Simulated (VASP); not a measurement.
# SnC2 (P6_3/mmc) in VASP: relaxation of cell and atoms with PBE

Aim: the relaxation of cell and atoms of SnC2 with PBE.

Everything below comes from runs of VASP 6.6.1. Logs are shortened: lines on timing, memory, paths and dates and some standing lists are left out, and cuts for length are marked.

## 1. The cell of the first run

Symmetry: P6_3/mmc, No. 194, hexagonal system. Conventional cell: a = 4.019 Å, b = 4.019 Å, c = 8.089 Å, α = 90.00°, β = 90.00°, γ = 120.00°. Sn (site symmetry -3m) has 6 C at 2.33 Å within 3.1 Å. Within 3.1 Å of C (site symmetry 3m) lie 3 Sn at 2.33 Å and 3 C at 2.37 Å.

The cell was generated, and may not be a known phase.

## 2. Relaxation of cell and atoms, PBE

Contents of INCAR:

```
PREC = Accurate ; ENCUT = 600
EDIFF = 1E-7 ; ISMEAR = 0
SIGMA = 0.2 ; LREAL = False
LASPH = True ; NELM = 120
ALGO = Normal ; ISIF = 3
LWAVE = False ; LCHARG = False
GGA = PE ; IBRION = 2
NSW = 36 ; EDIFFG = -0.08
GGA_COMPAT = False ; NELMIN = 4
```

Contents of KPOINTS:

```
Automatic mesh
0
Gamma
  5 5 2
```

Contents of POSCAR:

```
SnC2
1.0
    4.0189166300      0.0000000000      0.0000000000
   -2.0094583200      3.4804839000      0.0000000000
    0.0000000000      0.0000000000      8.0888836600
Sn C
2 4
Direct
    0.0000000000      0.0000000000      0.0000000000
    0.0000000000      0.0000000000      0.5000000000
    0.3333333300      0.6666666700      0.0291645900
    0.6666666700      0.3333333300      0.5291645900
    0.6666666700      0.3333333300      0.9708354100
    0.3333333300      0.6666666700      0.4708354100
```

Potentials or basis: VASP PAW PBE potentials, release 64 (Sn_d, C).

On the command line:

```
cat potpaw_PBE.64/Sn_d/POTCAR potpaw_PBE.64/C/POTCAR > POTCAR
mpirun -np 1 vasp_std > vasp.out
```

OUTCAR:

```text
PREC = Accurate
   ENCUT = 600
   EDIFF = 1E-7
   ISMEAR = 0
   LREAL = False
   LASPH = True
   NELM = 120
   ISIF = 3
   GGA = PE
   IBRION = 2
   NSW = 36
   EDIFFG = -0.08
   NELMIN = 4

 ion  position               nearest neighbor table
   1  0.000  0.000  0.000-   3 2.33   5 2.33   5 2.33   3 2.33   5 2.33   3 2.33
   2  0.000  0.000  0.500-   4 2.33   6 2.33   4 2.33   6 2.33   4 2.33   6 2.33
   3  0.333  0.667  0.029-   1 2.33   1 2.33   1 2.33
   4  0.667  0.333  0.529-   2 2.33   2 2.33   2 2.33
   5  0.667  0.333  0.971-   1 2.33   1 2.33   1 2.33
   6  0.333  0.667  0.471-   2 2.33   2 2.33   2 2.33

  LATTYP: Found a hexagonal cell.
 ALAT       =     4.0189166300
 C/A-ratio  =     2.0127025277

  Lattice vectors:

 A1 = (   4.0189166300,   0.0000000000,   0.0000000000)
 A2 = (  -2.0094583200,   3.4804839000,   0.0000000000)
 A3 = (   0.0000000000,   0.0000000000,   8.0888836600)

Analysis of symmetry for initial positions (statically):
=====================================================================
 Subroutine PRICEL returns:
 Original cell was already a primitive cell.

 Routine SETGRP: Setting up the symmetry group for a
 hexagonal supercell.

 Subroutine GETGRP returns: Found 24 space group operations
 (whereof 12 operations were pure point group operations)
 out of a pool of 24 trial point group operations.

The static configuration has the point symmetry D_3d.
 The point group associated with its full space group is D_6h.

Analysis of symmetry for dynamics (positions and initial velocities):
=====================================================================
 Subroutine PRICEL returns:
 Original cell was already a primitive cell.

 Routine SETGRP: Setting up the symmetry group for a
 hexagonal supercell.

 Subroutine GETGRP returns: Found 24 space group operations
 (whereof 12 operations were pure point group operations)
 out of a pool of 24 trial point group operations.

The dynamic configuration has the point symmetry D_3d.
 The point group associated with its full space group is D_6h.

 Subroutine INISYM returns: Found 24 space group operations
 (whereof 12 operations are pure point group operations),
 and found     1 'primitive' translations

----------------------------------------------------------------------------------------

                                     Primitive cell

  volume of cell :     113.1455

  direct lattice vectors                    reciprocal lattice vectors
     4.018916630  0.000000000  0.000000000     0.248823276  0.143658185  0.000000000
    -2.009458320  3.480483900  0.000000000     0.000000000  0.287316370  0.000000000
     0.000000000  0.000000000  8.088883660     0.000000000  0.000000000  0.123626454

  length of vectors
     4.018916630  4.018916635  8.088883660     0.287316370  0.287316370  0.123626454

  position of ions in fractional coordinates (direct lattice)
     0.000000000  0.000000000  0.000000000
     0.000000000  0.000000000  0.500000000
     0.333333330  0.666666670  0.029164590
     0.666666670  0.333333330  0.529164590
     0.666666670  0.333333330  0.970835410
     0.333333330  0.666666670  0.470835410

  ion indices of the primitive-cell ions
   primitive index   ion index
                 1           1
                 2           2
                 3           3
                 4           4
                 5           5
                 6           6

----------------------------------------------------------------------------------------

 KPOINTS: Automatic mesh

Automatic generation of k-mesh.
 Grid dimensions read from file:
 generate k-points for:    5    5    2

 Generating k-lattice:

  Cartesian coordinates                     Fractional coordinates (reciprocal lattice)
     0.049764655  0.028731637  0.000000000     0.200000000  0.000000000  0.000000000
     0.000000000  0.057463274  0.000000000     0.000000000  0.200000000  0.000000000
     0.000000000  0.000000000  0.061813227     0.000000000  0.000000000  0.500000000

  Length of vectors
     0.057463274  0.057463274  0.061813227

  Shift w.r.t. Gamma in fractional coordinates (k-lattice)
     0.000000000  0.000000000  0.000000000

 Subroutine IBZKPT returns following result:
 ===========================================

 Found     10 irreducible k-points:

 Following reciprocal coordinates:
            Coordinates               Weight
  0.000000  0.000000  0.000000      1.000000
  0.200000 -0.000000  0.000000      6.000000
  0.400000 -0.000000  0.000000      6.000000
  0.200000  0.200000  0.000000      6.000000
  0.400000  0.200000  0.000000      6.000000
  0.000000  0.000000  0.500000      1.000000
  0.200000 -0.000000  0.500000      6.000000
  0.400000 -0.000000  0.500000      6.000000
  0.200000  0.200000  0.500000      6.000000
  0.400000  0.200000  0.500000      6.000000
   k-points           NKPTS =     10   k-points in BZ     NKDIM =     10   number of bands    NBANDS=     26
   number of dos      NEDOS =    301   number of ions     NIONS =      6
   total plane-waves  NPLWV =  71680
   dimension x,y,z NGX =    32 NGY =   32 NGZ =   70
   dimension x,y,z NGXF=    64 NGYF=   64 NGZF=  140
   ions per type =               2   4
   NGX,Y,Z   is equivalent  to a cutoff of  13.24, 13.24, 14.39 a.u.
   NGXF,Y,Z  is equivalent  to a cutoff of  26.47, 26.47, 28.77 a.u.
 SYSTEM =  unknown system
   PREC   = accura    normal or accurate (medium, high low for compatibility)
   ISTART =      0    job   : 0-new  1-cont  2-samecut
   ICHARG =      2    charge: 1-file 2-atom 10-const
   ISPIN  =      1    spin polarized calculation?
   LNONCOLLINEAR =      F non collinear calculations
   LSORBIT =      F    spin-orbit coupling
   LASPH  =      T    aspherical Exc in radial PAW
   ENCUT  =  600.0 eV  44.10 Ry    6.64 a.u.   8.03  8.03 16.16*2*pi/ulx,y,z
   NELM   =    120;   NELMIN=  4; NELMDL= -5     # of ELM steps
   EDIFF  = 0.1E-06   stopping-criterion for ELM
   LREAL  =      F    real-space projection
   EDIFFG = -.8E-01   stopping-criterion for IOM
   NSW    =     36    number of steps for IOM
   IBRION =      2    ionic relax: 0-MD 1-quasi-New 2-CG
   NFREE  =      1    steps in history (QN), initial steepest desc. (CG)
   ISIF   =      3    stress and relaxation
   ISYM   =      2    0-nonsym 1-usesym 2-fastsym
   POTIM  = 0.5000    time-step for ionic-motion
   TEBEG  =    0.0;   TEEND  =   0.0 temperature during run
   PSTRESS=    0.0 pullay stress
   NELECT =      44.0000    total number of electrons
   NUPDOWN=      -1.0000    fix difference up-down
   EMIN   =  10.00;   EMAX   =-10.00  energy-range for DOS
   EFERMI =   0.00;   METHOD = LEGACY
   ISMEAR =     0;   SIGMA  =   0.20  broadening in eV -4-tet -1-fermi 0-gaus
   EFERMI_NEDOS =   21; number of points for ismear=-14 and -15
   IALGO  =     38    algorithm
   IMIX   =      4    mixing-type and parameters
     AMIX     =   0.40;   BMIX     =  1.00
     AMIX_MAG =   1.60;   BMIX_MAG =  1.00
  volume/ion in A,a.u.               =      18.86       127.26
  Fermi-wavevector in a.u.,A,eV,Ry     =   1.194942  2.258112 19.427558  1.427885
  Thomas-Fermi vector in A             =   2.330919
   LORBIT       =      0    0 simple, 1 ext, 2 COOP (PROOUT), +10 PAW based schemes
   GGA     = PE    functional components
   LHFCALC =     F    Hartree Fock is set to
   AEXX    =    0.0000 exact exchange contribution
   IVDW    =     0    specifies the selected vdW correction
   LEPSILON=     F    determine dielectric tensor
   LRPA    =     F    only Hartree local field effects (RPA)
 conjugate gradient relaxation of ions
 non-spin polarized calculation
 Gauss-broadening in eV      SIGMA  =   0.20
  energy-cutoff  :      600.00
  volume of cell :      113.15
 maximum number of plane-waves:      3790
   NGX = 17   NGY = 17   NGZ = 33

--------------------------------------- Ionic step        1  -------------------------------------------

 number of electron      43.9999999 magnetization

 Free energy of the ion-electron system (eV)
  ---------------------------------------------------
  ext. energy  EPLUGINS =         0.00000000
  ---------------------------------------------------
  free energy    TOTEN  =       -26.47371140 eV

  energy without entropy =      -26.43429999  energy(sigma->0) =      -26.45400569

 E-fermi :   3.9635     XC(G=0):  -9.2566

 val. band max:        3.6919692278   @ k =   0.4000  -0.0000   0.5000
 cond. band min:       3.9992980704   @ k =   0.2000   0.2000   0.0000
 fundamental gap:      0.3073288426
 Fermi energy:         3.9635340400

 k-point     1 :       0.0000    0.0000    0.0000
  band No.  band energies     occupation
      1     -17.5422      2.00000
      2     -17.5242      2.00000
      3     -17.3746      2.00000
      4     -17.3746      2.00000
      5     -17.3700      2.00000
      6     -17.3700      2.00000
[... 18 lines left out ...]
     25       3.1201      2.00000
     26       4.1096      0.30165

 k-point     2 :       0.2000   -0.0000    0.0000
  band No.  band energies     occupation
      1     -17.5250      2.00000
      2     -17.5064      2.00000
      3     -17.3813      2.00000
      4     -17.3762      2.00000
      5     -17.3733      2.00000
      6     -17.3683      2.00000
[... 18 lines left out ...]
     25       4.5734      0.00002
[... 364 lines left out ...]
 VOLUME and BASIS-vectors are now :
 -----------------------------------------------------------------------------
  energy-cutoff  :      600.00
  volume of cell :      111.85
      direct lattice vectors                 reciprocal lattice vectors
     4.000568213  0.000000000 -0.000000000     0.249964492  0.144317067  0.000000000
    -2.000284112  3.464593705  0.000000000    -0.000000000  0.288634133 -0.000000000
    -0.000000000  0.000000000  8.069745990     0.000000000 -0.000000000  0.123919638

 POSITION                                       TOTAL-FORCE (eV/Angst)
 -----------------------------------------------------------------------------------
      0.00000      0.00000      0.00000        -0.000000      0.000000     -0.000000
      0.00000      0.00000      4.03487        -0.000000     -0.000000     -0.000000
     -0.00000      2.30973      0.22211         0.000000     -0.000000     -0.102878
      2.00028      1.15486      4.25699         0.000000      0.000000     -0.102878
      2.00028      1.15486      7.84763        -0.000000      0.000000      0.102878
     -0.00000      2.30973      3.81276        -0.000000     -0.000000      0.102878
 -----------------------------------------------------------------------------------
    total drift:                               -0.000000      0.000000      0.000000

  FREE ENERGIE OF THE ION-ELECTRON SYSTEM (eV)
  ---------------------------------------------------
  free  energy   TOTEN  =       -26.4821390639 eV

  energy  without entropy=      -26.4437912232  energy(sigma->0) =      -26.46296514

--------------------------------------- Ionic step        5  -------------------------------------------

 number of electron      44.0000002 magnetization

 Free energy of the ion-electron system (eV)
  ---------------------------------------------------
  ext. energy  EPLUGINS =         0.00000000
  ---------------------------------------------------
  free energy    TOTEN  =       -26.49000685 eV

  energy without entropy =      -26.45292103  energy(sigma->0) =      -26.47146394

 E-fermi :   4.0763     XC(G=0):  -9.3074

 val. band max:        4.0177363336   @ k =   0.4000   0.2000   0.0000
 cond. band min:       4.1550189658   @ k =   0.2000   0.2000   0.0000
 fundamental gap:      0.1372826322
 Fermi energy:         4.0763220901

 k-point     1 :       0.0000    0.0000    0.0000
  band No.  band energies     occupation
      1     -17.4474      2.00000
      2     -17.4283      2.00000
      3     -17.2711      2.00000
      4     -17.2711      2.00000
      5     -17.2666      2.00000
      6     -17.2666      2.00000
[... 18 lines left out ...]
     25       3.2768      2.00000
     26       4.3323      0.07026

 k-point     2 :       0.2000   -0.0000    0.0000
  band No.  band energies     occupation
      1     -17.4291      2.00000
      2     -17.4094      2.00000
      3     -17.2780      2.00000
      4     -17.2728      2.00000
      5     -17.2691      2.00000
      6     -17.2638      2.00000
[... 18 lines left out ...]
     25       4.6966      0.00001
[... 236 lines left out ...]
  FORCE on cell =-STRESS in cart. coord.  units (eV):
  Direction    XX          YY          ZZ          XY          YZ          ZX
  --------------------------------------------------------------------------------------
  -------------------------------------------------------------------------------------
  Total        0.1192279      0.1192279      0.1819014     -0.0000000      0.0000000      0.0000000
  in kB        1.7100331      1.7100331      2.6089323     -0.0000000      0.0000000      0.0000000
  external PRESSURE =       2.0096662 kB  Pullay stress =       0.0000000 kB

 VOLUME and BASIS-vectors are now :
 -----------------------------------------------------------------------------
  energy-cutoff  :      600.00
  volume of cell :      111.71
      direct lattice vectors                 reciprocal lattice vectors
     4.004702880  0.000000000 -0.000000000     0.249706415  0.144168066  0.000000000
    -2.002351445  3.468174432  0.000000000    -0.000000000  0.288336132 -0.000000000
    -0.000000000  0.000000000  8.042899229     0.000000000 -0.000000000  0.124333275

 POSITION                                       TOTAL-FORCE (eV/Angst)
 -----------------------------------------------------------------------------------
      0.00000      0.00000      0.00000         0.000000      0.000000      0.000000
      0.00000      0.00000      4.02145         0.000000     -0.000000      0.000000
     -0.00000      2.31212      0.19894         0.000000     -0.000000     -0.070566
      2.00235      1.15606      4.22039        -0.000000      0.000000     -0.070566
      2.00235      1.15606      7.84396        -0.000000      0.000000      0.070566
     -0.00000      2.31212      3.82251        -0.000000     -0.000000      0.070566
 -----------------------------------------------------------------------------------
    total drift:                               -0.000000      0.000000      0.000000

  FREE ENERGIE OF THE ION-ELECTRON SYSTEM (eV)
  ---------------------------------------------------
  free  energy   TOTEN  =       -26.4900068469 eV

  energy  without entropy=      -26.4529210255  energy(sigma->0) =      -26.47146394

 reached required accuracy - stopping structural energy minimisation
```

Wall time 64 s (1 thread of Intel Xeon 6975P-C (Granite Rapids), shared host); peak memory 0.27 GiB.

What came out:

* Free energy: -26.4900 eV
* Relaxed volume: 18.62 Å³/atom
* Relaxed cell: a = 4.005 Å, b = 4.005 Å, c = 8.043 Å, α = 90.00°, β = 90.00°, γ = 120.00°
* Space group after relaxing (to 0.1 Å): P6_3/mmc (No. 194)
* Energy gained by relaxing: 2.7 meV/atom
* Ionic steps: 5
* Pressure after relaxing: 0.2 GPa
* Largest force after relaxing: 0.071 eV/Å

Forces on the atoms (eV/Å):
```
Sn   0.000  0.000  0.000
Sn   0.000  0.000  0.000
C    0.000  0.000 -0.071
C    0.000  0.000 -0.071
C    0.000  0.000  0.071
C    0.000  0.000  0.071
```

Step by step:
| step | energy change (eV) | largest force (eV/Å) | pressure (GPa) | volume (Å³) |
| --- | --- | --- | --- | --- |
| 1 | 0.0000 | 0.1316 | -0.72 | 113.15 |
| 2 | -0.0049 | 0.1112 | 0.32 | 111.77 |
| 3 | -0.0050 | 0.1132 | 0.22 | 111.90 |
| 4 | -0.0084 | 0.1029 | 0.23 | 111.85 |
| 5 | -0.0163 | 0.0706 | 0.20 | 111.71 |

Final structure:
```
Sn C
1.0
     4.00470    0.00000    0.00000
    -2.00235    3.46817    0.00000
     0.00000    0.00000    8.04290
Sn C
2 4
Direct
  0.00000 0.00000 0.00000
  0.00000 0.00000 0.50000
  0.33333 0.66667 0.02473
  0.66667 0.33333 0.52473
  0.66667 0.33333 0.97527
  0.33333 0.66667 0.47527
```

Levels at points of the mesh, in eV from the Fermi level:
```csv
k point,band 18,band 19,band 20,band 21,band 22,band 23,band 24,band 25,band 26
"(0.00, 0.00, 0.00)",-2.34,-2.34,-2.29,-1.49,-1.49,-1.32,-1.32,-0.80,0.26
"(0.00, 0.00, 0.50)",-2.39,-2.39,-2.39,-1.40,-1.40,-1.40,-1.40,-0.21,-0.21
```

Caveat: the k points lie up to 0.39 Å⁻¹ apart in the final cell; the highest band isn't always empty, so the run may have too few bands; spin-orbit coupling is left out, which moves the levels of the heavy elements; the relaxation stopped at a loose force limit of 0.08 eV/Å, so its end isn't a converged minimum.

Refining the calculation:

There is a warning in the output of the VASP run above:

```
Your highest band is occupied at some k-points! Unless you are
performing a calculation for an insulator or semiconductor, without
unoccupied bands, you have included TOO FEW BANDS!! Please increase
the parameter NBANDS in file INCAR to ensure that the highest band
is unoccupied at all k-points. It is always recommended to include
a few unoccupied bands to accelerate the convergence of
molecular-dynamics runs (even for insulators or semiconductors),
since the presence of unoccupied bands improves wavefunction
prediction and helps to suppress 'band-crossings'.
```

With 26 bands the highest one wasn't always empty. A run without an empty band can't tell whether further states should be occupied, and if they should, its results are off.

So the calculation was run again with this line in the INCAR, and nothing else changed:

```
NBANDS = 37
```

The warning no longer appears.

|  | first run | second run |
| --- | --- | --- |
| energy per atom, σ → 0 (eV) | -4.4119 | -4.4119 |
| relaxed volume per atom (Å³) | 18.62 | 18.62 |
| relaxed length of the first cell vector (Å) | 4.005 | 4.005 |
| relaxed length of the third cell vector (Å) | 8.043 | 8.043 |

Here the values hardly move, which could only be known by checking.

Both runs used VASP 6.6.1, the later one in a build with local bug fixes. The second took 151 s on one core of an Intel Xeon Platinum 8375C, on a shared host.
